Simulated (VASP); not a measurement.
# Mg3NbO2 (P-6m2) in VASP: a series of runs

The runs below take Mg3NbO2 through relaxation of cell and atoms, single point, with PBE.

Program: VASP 6.6.1. These are calculated values, not measurements. Logs are shortened: lines on timing, memory, paths and dates and some standing lists are left out, and cuts for length are marked.

### 1 The cell of the first run

It takes space group P-6m2 (No. 187, hexagonal). Conventional cell: a = 6.403 Å, b = 6.403 Å, c = 3.986 Å, α = 90.00°, β = 90.00°, γ = 120.00°. Within 2.9 Å of Mg (site symmetry mm2) lie 1 O at 2.09 Å and 2 Mg at 2.78 Å and 2 Nb at 2.89 Å. Within 2.6 Å of Nb (site symmetry -6m2) lie 2 O at 1.99 Å. O (site symmetry -6m2) has 2 Nb at 1.99 Å and 3 Mg at 2.09 Å within 2.6 Å. Within 4.9 Å of O (site symmetry -6m2) lie 3 Nb at 3.70 Å and 12 Mg at 3.78 Å and 8 O at 3.99 to 4.20 Å.

The cell was built from a structure type or drawn by symmetry, and may not be a known phase.

### 2 Relaxation of cell and atoms, PBE

INCAR reads:

```
ALGO = Normal
EDIFF = 1E-6
EDIFFG = -0.01
ENCUT = 600
GGA = PE
IBRION = 2
ISIF = 3
ISMEAR = 0
LASPH = T
LCHARG = F
LREAL = F
LWAVE = F
NELM = 100
NSW = 100
PREC = Accurate
SIGMA = 0.1
```

KPOINTS reads:

```
k-points
0
Gamma
  6 6 10
```

POSCAR reads:

```
Mg3NbO2
1.0
    6.4026952682      0.0000000000      0.0000000000
   -3.2013476341      5.5448967550      0.0000000000
    0.0000000000      0.0000000000      3.9863097078
Mg Nb O
3 1 2
Direct
    0.5221938371      0.4778061629      0.5000000000
    0.5221938371      0.0443876742      0.5000000000
    0.9556123258      0.4778061629      0.5000000000
    0.3333333333      0.6666666667      0.0000000000
    0.3333333333      0.6666666667      0.5000000000
    0.0000000000      0.0000000000      0.0000000000
```

Potentials or basis: VASP PAW PBE potentials, release 64 (Mg, Nb_sv, O).

On the command line:

```bash
$ cat potpaw_PBE.64/Mg/POTCAR potpaw_PBE.64/Nb_sv/POTCAR potpaw_PBE.64/O/POTCAR > POTCAR
$ mpirun -np 1 vasp_std > vasp.out
```

OUTCAR:

```text
EDIFF = 1E-6
   EDIFFG = -0.01
   ENCUT = 600
   GGA = PE
   IBRION = 2
   ISIF = 3
   ISMEAR = 0
   LASPH = T
   LREAL = F
   NELM = 100
   NSW = 100
   PREC = Accurate

 ion  position               nearest neighbor table
   1  0.522  0.478  0.500-   5 2.09   3 2.78   2 2.78   4 2.89   4 2.89   3 3.63   2 3.63
   2  0.522  0.044  0.500-   5 2.09   3 2.78   1 2.78   4 2.89   4 2.89   1 3.63   3 3.63
   3  0.956  0.478  0.500-   5 2.09   1 2.78   2 2.78   4 2.89   4 2.89   1 3.63   2 3.63
   4  0.333  0.667  0.000-   5 1.99   5 1.99   3 2.89   3 2.89   2 2.89   2 2.89   1 2.89   1 2.89

   5  0.333  0.667  0.500-   4 1.99   4 1.99   3 2.09   2 2.09   1 2.09
   6  0.000  0.000  0.000-

  LATTYP: Found a hexagonal cell.
 ALAT       =     6.4026952682
 C/A-ratio  =     0.6225986933

  Lattice vectors:

 A1 = (   6.4026952682,   0.0000000000,   0.0000000000)
 A2 = (  -3.2013476341,   5.5448967550,   0.0000000000)
 A3 = (   0.0000000000,   0.0000000000,   3.9863097078)

Analysis of symmetry for initial positions (statically):
=====================================================================
 Subroutine PRICEL returns:
 Original cell was already a primitive cell.

 Routine SETGRP: Setting up the symmetry group for a
 hexagonal supercell.

 Subroutine GETGRP returns: Found 12 space group operations
 (whereof 12 operations were pure point group operations)
 out of a pool of 24 trial point group operations.

The static configuration has the point symmetry D_3h.

Analysis of symmetry for dynamics (positions and initial velocities):
=====================================================================
 Subroutine PRICEL returns:
 Original cell was already a primitive cell.

 Routine SETGRP: Setting up the symmetry group for a
 hexagonal supercell.

 Subroutine GETGRP returns: Found 12 space group operations
 (whereof 12 operations were pure point group operations)
 out of a pool of 24 trial point group operations.

The dynamic configuration has the point symmetry D_3h.

 Subroutine INISYM returns: Found 12 space group operations
 (whereof 12 operations are pure point group operations),
 and found     1 'primitive' translations

----------------------------------------------------------------------------------------

                                     Primitive cell

  volume of cell :     141.5231

  direct lattice vectors                    reciprocal lattice vectors
     6.402695268  0.000000000  0.000000000     0.156184225  0.090173004  0.000000000
    -3.201347634  5.544896755  0.000000000     0.000000000  0.180346009  0.000000000
     0.000000000  0.000000000  3.986309708     0.000000000  0.000000000  0.250858582

  length of vectors
     6.402695268  6.402695268  3.986309708     0.180346009  0.180346009  0.250858582

  position of ions in fractional coordinates (direct lattice)
     0.522193837  0.477806163  0.500000000
     0.522193837  0.044387674  0.500000000
     0.955612326  0.477806163  0.500000000
     0.333333333  0.666666667  0.000000000
     0.333333333  0.666666667  0.500000000
     0.000000000  0.000000000  0.000000000

  ion indices of the primitive-cell ions
   primitive index   ion index
                 1           1
                 2           2
                 3           3
                 4           4
                 5           5
                 6           6

----------------------------------------------------------------------------------------

 KPOINTS: k-points

Automatic generation of k-mesh.
 Grid dimensions read from file:
 generate k-points for:    6    6   10

 Generating k-lattice:

  Cartesian coordinates                     Fractional coordinates (reciprocal lattice)
     0.026030704  0.015028834  0.000000000     0.166666667  0.000000000  0.000000000
     0.000000000  0.030057668  0.000000000     0.000000000  0.166666667  0.000000000
     0.000000000  0.000000000  0.025085858     0.000000000  0.000000000  0.100000000

  Length of vectors
     0.030057668  0.030057668  0.025085858

  Shift w.r.t. Gamma in fractional coordinates (k-lattice)
     0.000000000  0.000000000  0.000000000

 Subroutine IBZKPT returns following result:
 ===========================================

 Found     42 irreducible k-points:

 Following reciprocal coordinates:
            Coordinates               Weight
  0.000000  0.000000  0.000000      1.000000
  0.166667  0.000000  0.000000      6.000000
  0.333333  0.000000  0.000000      6.000000
  0.500000  0.000000  0.000000      3.000000
  0.166667  0.166667  0.000000      6.000000
  0.333333  0.166667  0.000000     12.000000
[... 16 lines left out ...]
  0.166667  0.000000  0.300000     12.000000
  0.333333  0.000000  0.300000     12.000000
 [... further k-points ...]
   k-points           NKPTS =     42   k-points in BZ     NKDIM =     42   number of bands    NBANDS=     19
   number of dos      NEDOS =    301   number of ions     NIONS =      6
   total plane-waves  NPLWV =  93312
   dimension x,y,z NGX =    54 NGY =   54 NGZ =   32
   dimension x,y,z NGXF=   108 NGYF=  108 NGZF=   64
   ions per type =               3   1   2
   NGX,Y,Z   is equivalent  to a cutoff of  14.02, 14.02, 13.35 a.u.
   NGXF,Y,Z  is equivalent  to a cutoff of  28.04, 28.04, 26.69 a.u.
 SYSTEM =  unknown system
   PREC   = accura    normal or accurate (medium, high low for compatibility)
   ISTART =      0    job   : 0-new  1-cont  2-samecut
   ICHARG =      2    charge: 1-file 2-atom 10-const
   ISPIN  =      1    spin polarized calculation?
   LNONCOLLINEAR =      F non collinear calculations
   LSORBIT =      F    spin-orbit coupling
   LASPH  =      T    aspherical Exc in radial PAW
   ENCUT  =  600.0 eV  44.10 Ry    6.64 a.u.  12.79 12.79  7.96*2*pi/ulx,y,z
   NELM   =    100;   NELMIN=  2; NELMDL= -5     # of ELM steps
   EDIFF  = 0.1E-05   stopping-criterion for ELM
   LREAL  =      F    real-space projection
   EDIFFG = -.1E-01   stopping-criterion for IOM
   NSW    =    100    number of steps for IOM
   IBRION =      2    ionic relax: 0-MD 1-quasi-New 2-CG
   NFREE  =      1    steps in history (QN), initial steepest desc. (CG)
   ISIF   =      3    stress and relaxation
   ISYM   =      2    0-nonsym 1-usesym 2-fastsym
   POTIM  = 0.5000    time-step for ionic-motion
   TEBEG  =    0.0;   TEEND  =   0.0 temperature during run
   PSTRESS=    0.0 pullay stress
   NELECT =      31.0000    total number of electrons
   NUPDOWN=      -1.0000    fix difference up-down
   EMIN   =  10.00;   EMAX   =-10.00  energy-range for DOS
   EFERMI =   0.00;   METHOD = LEGACY
   ISMEAR =     0;   SIGMA  =   0.10  broadening in eV -4-tet -1-fermi 0-gaus
   EFERMI_NEDOS =   21; number of points for ismear=-14 and -15
   IALGO  =     38    algorithm
   IMIX   =      4    mixing-type and parameters
     AMIX     =   0.40;   BMIX     =  1.00
     AMIX_MAG =   1.60;   BMIX_MAG =  1.00
  volume/ion in A,a.u.               =      23.59       159.17
  Fermi-wavevector in a.u.,A,eV,Ry     =   0.986854  1.864884 13.250456  0.973881
  Thomas-Fermi vector in A             =   2.118265
   LORBIT       =      0    0 simple, 1 ext, 2 COOP (PROOUT), +10 PAW based schemes
   GGA     = PE    functional components
   LHFCALC =     F    Hartree Fock is set to
   AEXX    =    0.0000 exact exchange contribution
   IVDW    =     0    specifies the selected vdW correction
   LEPSILON=     F    determine dielectric tensor
   LRPA    =     F    only Hartree local field effects (RPA)
 conjugate gradient relaxation of ions
 non-spin polarized calculation
 Gauss-broadening in eV      SIGMA  =   0.10
  energy-cutoff  :      600.00
  volume of cell :      141.52
 maximum number of plane-waves:      4756
 NGX is ok and might be reduce to    54
   NGX = 25   NGY = 25   NGZ = 15

--------------------------------------- Ionic step        1  -------------------------------------------

 number of electron      31.0000002 magnetization

 Free energy of the ion-electron system (eV)
  ---------------------------------------------------
  ext. energy  EPLUGINS =         0.00000000
  ---------------------------------------------------
  free energy    TOTEN  =       -22.59866271 eV

  energy without entropy =      -22.55118894  energy(sigma->0) =      -22.57492583

------------------------ aborting loop because EDIFF is reached ----------------------------------------

  FORCE on cell =-STRESS in cart. coord.  units (eV):
  Direction    XX          YY          ZZ          XY          YZ          ZX
  --------------------------------------------------------------------------------------
  -------------------------------------------------------------------------------------
  Total       -0.2916042     -0.2916042      1.0021872      0.0000000     -0.0000000      0.0000000
  in kB       -3.3012399     -3.3012399     11.3457212      0.0000000     -0.0000000      0.0000000
  external PRESSURE =       1.5810804 kB  Pullay stress =       0.0000000 kB
[... 185 lines left out ...]
  energy  without entropy=      -22.5618086494  energy(sigma->0) =      -22.58447636

--------------------------------------- Ionic step        6  -------------------------------------------

 number of electron      31.0000009 magnetization

 Free energy of the ion-electron system (eV)
  ---------------------------------------------------
  ext. energy  EPLUGINS =         0.00000000
  ---------------------------------------------------
  free energy    TOTEN  =       -22.60732208 eV

  energy without entropy =      -22.56198676  energy(sigma->0) =      -22.58465442

 E-fermi :   1.7479     XC(G=0):  -8.1649

 val. band max:        1.7433109611   @ k =   0.3333   0.3333   0.2000
 cond. band min:       1.7480112128   @ k =   0.5000   0.0000   0.0000
 fundamental gap:      0.0047002516
 Fermi energy:         1.7479484621

 k-point     1 :       0.0000    0.0000    0.0000
  band No.  band energies     occupation
      1     -53.3751      2.00000
      2     -29.9100      2.00000
      3     -29.3736      2.00000
      4     -29.3736      2.00000
      5     -19.7580      2.00000
      6     -13.4067      2.00000
[... 11 lines left out ...]
     18       1.9214      0.01418
     19       3.7435      0.00000
[... 489 lines left out ...]
      3     -29.3688      2.00000
      4     -29.3688      2.00000
      5     -19.0278      2.00000
      6     -13.3879      2.00000
[... 11 lines left out ...]
     18       2.6911      0.00000
     19       3.1300      0.00000

 [... further k-points ...]

------------------------ aborting loop because EDIFF is reached ----------------------------------------

  FORCE on cell =-STRESS in cart. coord.  units (eV):
  Direction    XX          YY          ZZ          XY          YZ          ZX
  --------------------------------------------------------------------------------------
  -------------------------------------------------------------------------------------
  Total       -0.0233283     -0.0233283      0.0087732      0.0000000     -0.0000000      0.0000000
  in kB       -0.2660905     -0.2660905      0.1000705      0.0000000     -0.0000000      0.0000000
  external PRESSURE =      -0.1440369 kB  Pullay stress =       0.0000000 kB
[... 21 lines left out ...]
  FREE ENERGIE OF THE ION-ELECTRON SYSTEM (eV)
  ---------------------------------------------------
  free  energy   TOTEN  =       -22.6073220801 eV

  energy  without entropy=      -22.5619867610  energy(sigma->0) =      -22.58465442

 reached required accuracy - stopping structural energy minimisation
```

Wall time 7.9 min (1 thread of Intel Xeon 6975P-C (Granite Rapids), shared host); peak memory 0.41 GiB.

What came out:

* Free energy: -22.6073 eV
* Relaxed volume: 23.41 Å³/atom
* Relaxed cell: a = 6.346 Å, b = 6.346 Å, c = 4.027 Å, α = 90.00°, β = 90.00°, γ = 120.00°
* Space group after relaxing (to 0.1 Å): P-6m2 (No. 187)
* Energy gained by relaxing: 1.4 meV/atom
* Ionic steps: 6
* Pressure after relaxing: 0.0 GPa
* Largest force after relaxing: 0.010 eV/Å
* Band gap on the k mesh: zero (an odd number of electrons rules out a gap without spin polarisation)

Forces on the atoms (eV/Å):
```
Mg   0.008 -0.005  0.000
Mg   0.000  0.010  0.000
Mg  -0.008 -0.005  0.000
Nb   0.000  0.000  0.000
O    0.000  0.000  0.000
O    0.000  0.000  0.000
```

Step by step:
```tsv
step	energy change (eV)	largest force (eV/Å)	pressure (GPa)	volume (Å³)
1	0.0000	0.0679	0.16	141.52
2	-0.0057	0.0717	-0.33	142.00
3	-0.0058	0.0725	-0.40	142.09
4	-0.0083	0.0088	-0.14	141.02
5	-0.0085	0.0344	-0.06	140.71
6	-0.0087	0.0096	-0.01	140.46
```

Final structure:
```
CELL_PARAMETERS angstrom
6.34614 0.00000 0.00000
-3.17307 5.49591 0.00000
0.00000 0.00000 4.02730
ATOMIC_POSITIONS crystal
Mg 0.52141 0.47859 0.50000
Mg 0.52141 0.04282 0.50000
Mg 0.95718 0.47859 0.50000
Nb 0.33333 0.66667 0.00000
O 0.33333 0.66667 0.50000
O 0.00000 0.00000 0.00000
```

Levels at points of the mesh, in eV from the Fermi level:
```csv
k point,band 13,band 14,band 15,band 16,band 17,band 18
"(0.00, 0.00, 0.00)",-0.40,-0.40,-0.28,-0.15,-0.15,0.17
"(0.50, 0.00, 0.00)",-0.57,-0.42,-0.42,-0.39,-0.13,0.00
"(0.00, 0.00, 0.50)",-1.03,-0.56,0.21,0.21,1.59,1.59
"(0.50, 0.00, 0.50)",-0.91,-0.47,0.07,0.12,1.08,1.13
```

Caveat: an odd number of electrons without spin polarisation forces a metal; a magnetic or distorted state may lie lower.

### 3 Single point, PBE

This run uses another cell than the first one, of 13.67 Å³/atom.

INCAR reads:

```
PREC = Accurate
ENCUT = 750
EDIFF = 1E-6
ISMEAR = 0
SIGMA = 0.1
LREAL = False
LASPH = True
NELM = 120
ALGO = Normal
ISIF = 2
LWAVE = False
LCHARG = False
GGA = PE
NBANDS = 36
GGA_COMPAT = False
```

KPOINTS reads:

```
Automatic mesh
0
Gamma
  6 6 4
```

POSCAR reads:

```
Mg3NbO2
1.0
    4.7412716900      0.0000000000      0.0000000000
   -2.3706358500      4.1060617300      0.0000000000
    0.0000000000      0.0000000000      4.2129304000
Mg Nb O
3 1 2
Direct
    0.5197700900      0.4802299100      0.5000000000
    0.5197700900      0.0395401900      0.5000000000
    0.9604598100      0.4802299100      0.5000000000
    0.3333333300      0.6666666700      0.0000000000
    0.3333333300      0.6666666700      0.5000000000
    0.0000000000      0.0000000000      0.0000000000
```

Potentials or basis: VASP PAW PBE potentials, release 64 (Mg_sv, Nb_sv, O).

On the command line:

```bash
$ cat potpaw_PBE.64/Mg_sv/POTCAR potpaw_PBE.64/Nb_sv/POTCAR potpaw_PBE.64/O/POTCAR > POTCAR
$ mpirun -np 1 vasp_std > vasp.out
```

Wall time 2.8 min (1 thread of Intel Xeon Platinum 8259CL at 2.50GHz (Skylake/Cascade Lake), shared host); peak memory 0.3 GiB.

Results (log left out):

```yaml
Free_energy: -13.1645 eV
Pressure: 66.9 GPa
Largest_force: 6.036 eV/Å
Band_gap_on_the_k_mesh: zero (an odd number of electrons rules out a gap without spin polarisation)
```

Forces on the atoms (eV/Å):
```
Mg   5.227 -3.018  0.000
Mg   0.000  6.036  0.000
Mg  -5.227 -3.018  0.000
Nb   0.000  0.000  0.000
O    0.000  0.000  0.000
O    0.000  0.000  0.000
```

Stress tensor (GPa, compression positive):
```
86.42  0.00  0.00
 0.00 86.42  0.00
 0.00  0.00 27.97
```

Levels at points of the mesh, in eV from the Fermi level:
```
           k point  band 26  band 27  band 28  band 29  band 30  band 31
(0.00, 0.00, 0.00)    -1.13    -1.13     0.59     0.59     1.34     2.31
(0.50, 0.00, 0.00)    -1.26    -0.94    -0.88     0.06     0.51     2.05
(0.00, 0.00, 0.50)    -1.62     0.42     0.42     0.86     0.86     2.38
(0.50, 0.00, 0.50)    -1.09     0.07     0.32     0.83     1.11     1.58
```

Caveat: the k points lie up to 0.37 Å⁻¹ apart, too coarse for converged energies and pressures of a metal; an odd number of electrons without spin polarisation forces a metal; a magnetic or distorted state may lie lower.

### 4 Relaxation of cell and atoms, PBE

This run uses another cell than the first one, of 13.67 Å³/atom.

INCAR reads:

```
ALGO = Normal ; EDIFF = 1E-7
EDIFFG = -0.04 ; ENCUT = 600
GGA = PE ; GGA_COMPAT = False
IBRION = 2 ; ISIF = 3
ISMEAR = 0 ; LASPH = True
LCHARG = False ; LREAL = False
LWAVE = False ; NELM = 120
NELMIN = 4 ; NSW = 90
PREC = Accurate ; SIGMA = 0.1
```

KPOINTS reads:

```
k-points
0
Gamma
  6 6 4
```

POSCAR is that of step 3.

On the command line:

```bash
$ cat potpaw_PBE.64/Mg_sv/POTCAR potpaw_PBE.64/Nb_sv/POTCAR potpaw_PBE.64/O/POTCAR > POTCAR
$ mpirun -np 1 vasp_std > vasp.out
```

Wall time 18 min (1 thread of Intel Xeon Platinum 8375C at 2.90GHz (Ice Lake), shared host); peak memory 0.29 GiB.

The run converged. Its results:

```
Free energy                           : -20.9402 eV
Relaxed volume                        : 19.52 Å³/atom
Relaxed cell                          : a = 5.667 Å, b = 5.667 Å, c = 4.212 Å, α = 90.00°, β = 90.00°, γ = 120.00°
Space group after relaxing (to 0.1 Å) : P-6m2 (No. 187)
Pressure after relaxing               : -0.1 GPa
Largest force after relaxing          : 0.025 eV/Å
Band gap on the k mesh                : zero (an odd number of electrons rules out a gap without spin polarisation)
```

Forces in eV/Å, atoms in the order of the input:
```
Mg  -0.022  0.012  0.000
Mg   0.000 -0.025  0.000
Mg   0.022  0.012  0.000
Nb   0.000  0.000  0.000
O    0.000  0.000  0.000
O    0.000  0.000  0.000
```

Stress tensor (GPa, compression positive):
```
-0.05  0.00  0.00
 0.00 -0.05  0.00
 0.00  0.00 -0.30
```

Final structure:
```cif
data_structure
_symmetry_space_group_name_H-M 'P 1'
_symmetry_Int_Tables_number 1
_cell_length_a 5.6667
_cell_length_b 5.6667
_cell_length_c 4.2123
_cell_angle_alpha 90.000
_cell_angle_beta 90.000
_cell_angle_gamma 120.000
_cell_volume 117.14
loop_
_atom_site_label
_atom_site_type_symbol
_atom_site_fract_x
_atom_site_fract_y
_atom_site_fract_z
_atom_site_occupancy
Mg1 Mg 0.52185 0.47815 0.50000 1
Mg2 Mg 0.52185 0.04370 0.50000 1
Mg3 Mg 0.95630 0.47815 0.50000 1
Nb1 Nb 0.33333 0.66667 0.00000 1
O1 O 0.33333 0.66667 0.50000 1
O2 O 0.00000 0.00000 0.00000 1
```

Levels at points of the mesh, in eV from the Fermi level:
| k point | band 24 | band 25 | band 26 | band 27 | band 28 | band 29 | band 30 | band 31 |
| --- | --- | --- | --- | --- | --- | --- | --- | --- |
| (0.00, 0.00, 0.00) | -2.22 | -1.16 | -0.72 | -0.72 | 0.06 | 0.06 | 0.71 | 2.69 |
| (0.50, 0.00, 0.00) | -1.94 | -1.41 | -0.75 | -0.59 | -0.52 | -0.18 | 0.12 | 1.82 |
| (0.00, 0.00, 0.50) | -1.89 | -1.87 | -1.09 | 0.35 | 0.35 | 0.97 | 0.97 | 1.97 |
| (0.50, 0.00, 0.50) | -1.99 | -1.74 | -0.60 | 0.14 | 0.39 | 0.71 | 1.00 | 1.16 |

Caveat: the k points lie up to 0.37 Å⁻¹ apart in the final cell, too coarse for converged energies and pressures of a metal; the cutoff is under 1.25 times the usual one of these potentials, so pressure, stress and relaxed cells hold a basis-set (Pulay) error; the volume moved by over 15 % at a fixed basis, so the end points are rough; an odd number of electrons without spin polarisation forces a metal; a magnetic or distorted state may lie lower.

### 5 Overview

```tsv
task	potentials or basis	cell	k mesh	cutoff (eV)	mended	gap on the mesh (eV)	pressure (GPa)	relaxed volume (Å³/atom)	largest force (eV/Å)
relaxation of cell and atoms	VASP PAW PBE potentials, release 64 (Mg, Nb_sv, O)	relaxed from a = 6.403, b = 6.403, c = 3.986 Å, angles 90.0, 90.0, 120.0°, 6 atoms, atomic positions A	6 × 6 × 10	600	-	none	0.0	23.41	0.01
single point	VASP PAW PBE potentials, release 64 (Mg_sv, Nb_sv, O)	a = 4.741, b = 4.741, c = 4.213 Å, angles 90.0, 90.0, 120.0°, 6 atoms, atomic positions B	6 × 6 × 4	750	yes	none	66.9	-	6.04
relaxation of cell and atoms	VASP PAW PBE potentials, release 64 (Mg_sv, Nb_sv, O)	relaxed from a = 4.741, b = 4.741, c = 4.213 Å, angles 90.0, 90.0, 120.0°, 6 atoms, atomic positions B	6 × 6 × 4	600	-	none	-0.1	19.52	0.02
```

Alike in all rows: level PBE; no spin polarisation; smearing gaussian 0.1 eV.

Caveats: some runs use coarse meshes; an odd number of electrons without spin polarisation forces a metal; a magnetic or distorted state may lie lower; the cutoff is under 1.25 times the usual one of these potentials, so pressure, stress and relaxed cells hold a basis-set (Pulay) error (at least some runs); the volume moved by over 15 % at a fixed basis, so the end points are rough (at least some runs).

Absolute energies hang on the potentials; compare differences alone.

Checking the settings:

There is a fault in the input of one of the VASP runs behind these results (Mg3NbO2, PBE, 6×6×4 mesh, Mg_sv Nb_sv). ENCUT = 600 eV leaves little margin over the default cutoff (ENMAX) of the Mg_sv potential. An incomplete basis shows most in the stress, where it acts as a false pressure (Pulay stress), and so also in a relaxed cell. The usual choice for stresses is about 1.3 times the largest ENMAX.

The run was repeated with this line in the INCAR, all else as before:

```
ENCUT = 650
```

|  | first run | second run |
| --- | --- | --- |
| relaxed volume per atom (Å³) | 19.52 | 20.34 |
| relaxed length of the first cell vector (Å) | 5.667 | 5.830 |
| relaxed length of the third cell vector (Å) | 4.212 | 4.146 |

With the change the relaxed volume per atom grows by 0.82 Å³ (4.2 %). As far as this setting goes, the second run's values are the better ones. But the second run ends far from its input cell, whose plane waves it kept, so it should be relaxed again from there. The other settings and the input cell are as before, and weren't tested.

Both runs used VASP 6.6.1, the later one in a build with local bug fixes that don't change this comparison. The second took 20 min on one core of an Intel Xeon Platinum 8375C, on a shared host.
